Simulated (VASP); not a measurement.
# Si3As (P4/mmm) in VASP: relaxation of cell and atoms with PBE

Aim: the relaxation of cell and atoms of Si3As with PBE.

Everything below comes from runs of VASP 6.6.1. Logs are shortened: lines on timing, memory, paths and dates and some standing lists are left out, and cuts for length are marked.

## (1) The cell of the first run

Symmetry: P4/mmm, No. 123, tetragonal system. The conventional cell has a = 3.283 Å, b = 3.283 Å, c = 6.341 Å, α = 90.00°, β = 90.00°, γ = 90.00°. Within 3.6 Å of Si (site symmetry 4mm) lie 4 As at 2.76 Å and 10 Si at 2.86 to 3.34 Å. Si (site symmetry 4/mmm) has 12 Si at 2.86 to 3.28 Å and 2 As at 3.17 Å within 3.8 Å. Within 3.6 Å of As (site symmetry 4/mmm) lie 10 Si at 2.76 to 3.17 Å and 4 As at 3.28 Å.

The cell was generated, and may not be a known phase.

## (2) Relaxation of cell and atoms, PBE

INCAR

```
PREC     = Accurate       # precision mode
ENCUT    = 510            # plane-wave cutoff, eV
EDIFF    = 1E-7           # SCF threshold, eV
ISMEAR   = 0              # smearing method
SIGMA    = 0.1            # smearing width, eV
LREAL    = F              # projectors in reciprocal space
LASPH    = T              # aspherical terms in the spheres
NELM     = 120            # most SCF steps
ALGO     = Normal         # electronic algorithm
ISIF     = 3              # what is computed and relaxed
LWAVE    = F              # write WAVECAR
LCHARG   = F              # write CHGCAR
GGA      = PE             # functional
IBRION   = 2              # ionic algorithm
NSW      = 90             # ionic steps
EDIFFG   = -0.04          # ionic threshold
GGA_COMPAT= F            
NELMIN   = 4
```

KPOINTS

```
regular mesh
0
Gamma
  6 6 4
```

POSCAR

```
Si3As
1.0
    3.2833407800      0.0000000000      0.0000000000
    0.0000000000      3.2833407800      0.0000000000
    0.0000000000      0.0000000000      6.3406148700
Si As
3 1
Direct
    0.5000000000      0.5000000000      0.2365449100
    0.5000000000      0.5000000000      0.7634550900
    0.0000000000      0.0000000000      0.5000000000
    0.0000000000      0.0000000000      0.0000000000
```

Potentials or basis: VASP PAW PBE potentials, release 64 (Si, As_d).

On the command line:

```console
$ cat potpaw_PBE.64/Si/POTCAR potpaw_PBE.64/As_d/POTCAR > POTCAR
$ mpirun -np 1 vasp_std > vasp.out
```

OUTCAR:

```text
PREC = Accurate
   ENCUT = 510
   EDIFF = 1E-7
   ISMEAR = 0
   LREAL = F
   LASPH = T
   NELM = 120
   ISIF = 3
   GGA = PE
   IBRION = 2
   NSW = 90
   EDIFFG = -0.04
   NELMIN = 4

 ion  position               nearest neighbor table
   1  0.500  0.500  0.237-   4 2.76   4 2.76   4 2.76   4 2.76   3 2.86   3 2.86   3 2.86   3 2.86
                             2 3.00
   2  0.500  0.500  0.763-   4 2.76   4 2.76   4 2.76   4 2.76   3 2.86   3 2.86   3 2.86   3 2.86
                             1 3.00
   3  0.000  0.000  0.500-   1 2.86   2 2.86   1 2.86   2 2.86   1 2.86   2 2.86   1 2.86   2 2.86

   4  0.000  0.000  0.000-   1 2.76   2 2.76   1 2.76   2 2.76   1 2.76   2 2.76   1 2.76   2 2.76

  LATTYP: Found a simple tetragonal cell.
 ALAT       =     3.2833407800
 C/A-ratio  =     1.9311473572

  Lattice vectors:

 A1 = (   3.2833407800,   0.0000000000,   0.0000000000)
 A2 = (   0.0000000000,   3.2833407800,   0.0000000000)
 A3 = (   0.0000000000,   0.0000000000,   6.3406148700)

Analysis of symmetry for initial positions (statically):
=====================================================================
 Subroutine PRICEL returns:
 Original cell was already a primitive cell.

 Routine SETGRP: Setting up the symmetry group for a
 simple tetragonal supercell.

 Subroutine GETGRP returns: Found 16 space group operations
 (whereof 16 operations were pure point group operations)
 out of a pool of 16 trial point group operations.

The static configuration has the point symmetry D_4h.

Analysis of symmetry for dynamics (positions and initial velocities):
=====================================================================
 Subroutine PRICEL returns:
 Original cell was already a primitive cell.

 Routine SETGRP: Setting up the symmetry group for a
 simple tetragonal supercell.

 Subroutine GETGRP returns: Found 16 space group operations
 (whereof 16 operations were pure point group operations)
 out of a pool of 16 trial point group operations.

The dynamic configuration has the point symmetry D_4h.

 Subroutine INISYM returns: Found 16 space group operations
 (whereof 16 operations are pure point group operations),
 and found     1 'primitive' translations

[... 119 lines left out ...]
  volume/ion in A,a.u.               =      17.09       115.32
  Fermi-wavevector in a.u.,A,eV,Ry     =   1.201181  2.269902 19.630961  1.442835
  Thomas-Fermi vector in A             =   2.336996
   LORBIT       =      0    0 simple, 1 ext, 2 COOP (PROOUT), +10 PAW based schemes
   GGA     = PE    functional components
   LHFCALC =     F    Hartree Fock is set to
   AEXX    =    0.0000 exact exchange contribution
   IVDW    =     0    specifies the selected vdW correction
   LEPSILON=     F    determine dielectric tensor
   LRPA    =     F    only Hartree local field effects (RPA)
 conjugate gradient relaxation of ions
 non-spin polarized calculation
 Gauss-broadening in eV      SIGMA  =   0.10
  energy-cutoff  :      510.00
  volume of cell :       68.35
 maximum number of plane-waves:      1808
   NGX = 13   NGY = 13   NGZ = 23

--------------------------------------- Ionic step        1  -------------------------------------------

 number of electron      26.9999991 magnetization

 Free energy of the ion-electron system (eV)
  ---------------------------------------------------
  ext. energy  EPLUGINS =         0.00000000
  ---------------------------------------------------
  free energy    TOTEN  =       -18.64264494 eV

  energy without entropy =      -18.63129268  energy(sigma->0) =      -18.63696881

------------------------ aborting loop because EDIFF is reached ----------------------------------------

  FORCE on cell =-STRESS in cart. coord.  units (eV):
  Direction    XX          YY          ZZ          XY          YZ          ZX
  --------------------------------------------------------------------------------------
  -------------------------------------------------------------------------------------
  Total       -1.4156335     -1.4156335     -2.9278894      0.0000000      0.0000000     -0.0000000
  in kB      -33.1816609    -33.1816609    -68.6280957      0.0000000      0.0000000     -0.0000000
  external PRESSURE =     -44.9971392 kB  Pullay stress =       0.0000000 kB
[... 95 lines left out ...]
  FREE ENERGIE OF THE ION-ELECTRON SYSTEM (eV)
  ---------------------------------------------------
  free  energy   TOTEN  =       -18.7402707408 eV

  energy  without entropy=      -18.7328538443  energy(sigma->0) =      -18.73656229

[... ionic steps 4 to 9 ...]

--------------------------------------- Ionic step       10  -------------------------------------------

 number of electron      26.9999989 magnetization

------------------------ aborting loop because EDIFF is reached ----------------------------------------
[... 71 lines left out ...]
--------------------------------------- Ionic step       12  -------------------------------------------

 number of electron      27.0000006 magnetization

 Free energy of the ion-electron system (eV)
  ---------------------------------------------------
  ext. energy  EPLUGINS =         0.00000000
  ---------------------------------------------------
  free energy    TOTEN  =       -18.89062495 eV

  energy without entropy =      -18.88182457  energy(sigma->0) =      -18.88622476

 E-fermi :   8.2892     XC(G=0): -11.2035

 val. band max:        8.2611028748   @ k =   0.3333   0.3333   0.2500
 cond. band min:       8.2900431474   @ k =   0.3333   0.0000   0.5000
 fundamental gap:      0.0289402726
 Fermi energy:         8.2892020375

 k-point     1 :       0.0000    0.0000    0.0000
  band No.  band energies     occupation
      1     -27.9685      2.00000
      2     -27.9549      2.00000
      3     -27.9549      2.00000
      4     -27.9361      2.00000
      5     -27.9254      2.00000
      6      -6.3386      2.00000
[... 457 lines left out ...]
      4     -27.9287      2.00000
      5     -27.9264      2.00000
      6      -3.4467      2.00000
[... 9 lines left out ...]
     16      10.1704      0.00000
     17      11.4340      0.00000

 [... further k-points ...]

------------------------ aborting loop because EDIFF is reached ----------------------------------------

  FORCE on cell =-STRESS in cart. coord.  units (eV):
  Direction    XX          YY          ZZ          XY          YZ          ZX
  --------------------------------------------------------------------------------------
  -------------------------------------------------------------------------------------
  Total       -0.1018190     -0.1018190      0.0122113      0.0000000      0.0000000     -0.0000000
  in kB       -2.5528134     -2.5528134      0.3061628      0.0000000      0.0000000     -0.0000000
  external PRESSURE =      -1.5998213 kB  Pullay stress =       0.0000000 kB
[... 19 lines left out ...]
  FREE ENERGIE OF THE ION-ELECTRON SYSTEM (eV)
  ---------------------------------------------------
  free  energy   TOTEN  =       -18.8906249545 eV

  energy  without entropy=      -18.8818245677  energy(sigma->0) =      -18.88622476

 reached required accuracy - stopping structural energy minimisation
```

CONTCAR:

```text
Si3As
   1.00000000000000
     3.3035791389262910    0.0000000000000000    0.0000000000000000
     0.0000000000000000    3.3035791389262910   -0.0000000000000000
    -0.0000000000000000    0.0000000000000000    5.8553264983475835
  Si              As
     3     1
Direct
     0.5000000000000000    0.5000000000000000    0.2805830239212216
     0.5000000000000000    0.5000000000000000    0.7194169760787783
     0.0000000000000000    0.0000000000000000    0.5000000000000000
     0.0000000000000000    0.0000000000000000    0.0000000000000000

  0.00000000E+00  0.00000000E+00  0.00000000E+00
  0.00000000E+00  0.00000000E+00  0.00000000E+00
  0.00000000E+00  0.00000000E+00  0.00000000E+00
  0.00000000E+00  0.00000000E+00  0.00000000E+00
```

Run time: 2 min. Hardware: 1 thread of AMD EPYC 9R45 (Zen 5), shared host; peak memory 0.16 GiB.

What came out:

```
Free energy                           : -18.8906 eV
Relaxed volume                        : 15.98 Å³/atom
Relaxed cell                          : a = 3.304 Å, b = 3.304 Å, c = 5.855 Å, α = 90.00°, β = 90.00°, γ = 90.00°
Space group after relaxing (to 0.1 Å) : P4/mmm (No. 123)
Energy gained by relaxing             : 62.0 meV/atom
Ionic steps                           : 12
Pressure after relaxing               : -0.2 GPa
Largest force after relaxing          : 0.027 eV/Å
```

Forces on the atoms (eV/Å):
```
Si   0.000  0.000  0.027
Si   0.000  0.000 -0.027
Si   0.000  0.000  0.000
As   0.000  0.000  0.000
```

Stress tensor (GPa, compression positive):
```
-0.26  0.00  0.00
 0.00 -0.26  0.00
 0.00  0.00  0.03
```

The path:
```csv
step,energy change (eV),largest force (eV/Å),pressure (GPa),volume (Å³)
1,0.0000,0.3409,-4.50,68.35
2,-0.0958,0.4524,-0.05,63.71
3,-0.0976,0.4961,0.83,62.99
4,-0.1238,0.4251,0.74,62.91
5,-0.1863,0.4690,0.94,62.66
6,-0.1975,0.4562,3.27,62.08
7,-0.2044,0.4256,1.23,62.51
8,-0.2335,0.1751,1.89,62.30
9,-0.2287,0.0611,2.51,62.19
10,-0.2345,0.1055,2.07,62.27
11,-0.2326,0.0491,-2.28,65.77
12,-0.2480,0.0274,-0.16,63.90
```

Final structure:
```yaml
crystal:
  lattice:
    - [3.30358, 0.00000, 0.00000]
    - [0.00000, 3.30358, 0.00000]
    - [0.00000, 0.00000, 5.85533]
  atoms:
    - { symbol: Si, position: [0.50000, 0.50000, 0.28058] }
    - { symbol: Si, position: [0.50000, 0.50000, 0.71942] }
    - { symbol: Si, position: [0.00000, 0.00000, 0.50000] }
    - { symbol: As, position: [0.00000, 0.00000, 0.00000] }
```

Caveat: the highest band isn't always empty, so the run may have too few bands.

Checking the settings:

There is a warning in the output of the VASP run above:

```
Your highest band is occupied at some k-points! Unless you are
performing a calculation for an insulator or semiconductor, without
unoccupied bands, you have included TOO FEW BANDS!! Please increase
the parameter NBANDS in file INCAR to ensure that the highest band
is unoccupied at all k-points. It is always recommended to include
a few unoccupied bands to accelerate the convergence of
molecular-dynamics runs (even for insulators or semiconductors),
since the presence of unoccupied bands improves wavefunction
prediction and helps to suppress 'band-crossings'.
```

With 17 bands the highest one wasn't always empty. A run without an empty band can't tell whether further states should be occupied, and if they should, its results are off.

So the calculation was run again with this line in the INCAR, all else as before:

```
NBANDS = 24
```

The warning no longer appears.

|  | first run | second run |
| --- | --- | --- |
| energy per atom, σ → 0 (eV) | -4.7216 | -4.7215 |
| relaxed volume per atom (Å³) | 15.98 | 15.98 |
| relaxed length of the first cell vector (Å) | 3.304 | 3.304 |
| relaxed length of the third cell vector (Å) | 5.855 | 5.856 |

Here the values hardly move, which could only be known by checking.

Both runs used VASP 6.6.1, the later one in a build with local bug fixes. The second took 151 s on one core of an Intel Xeon 6975P-C, on a shared host.
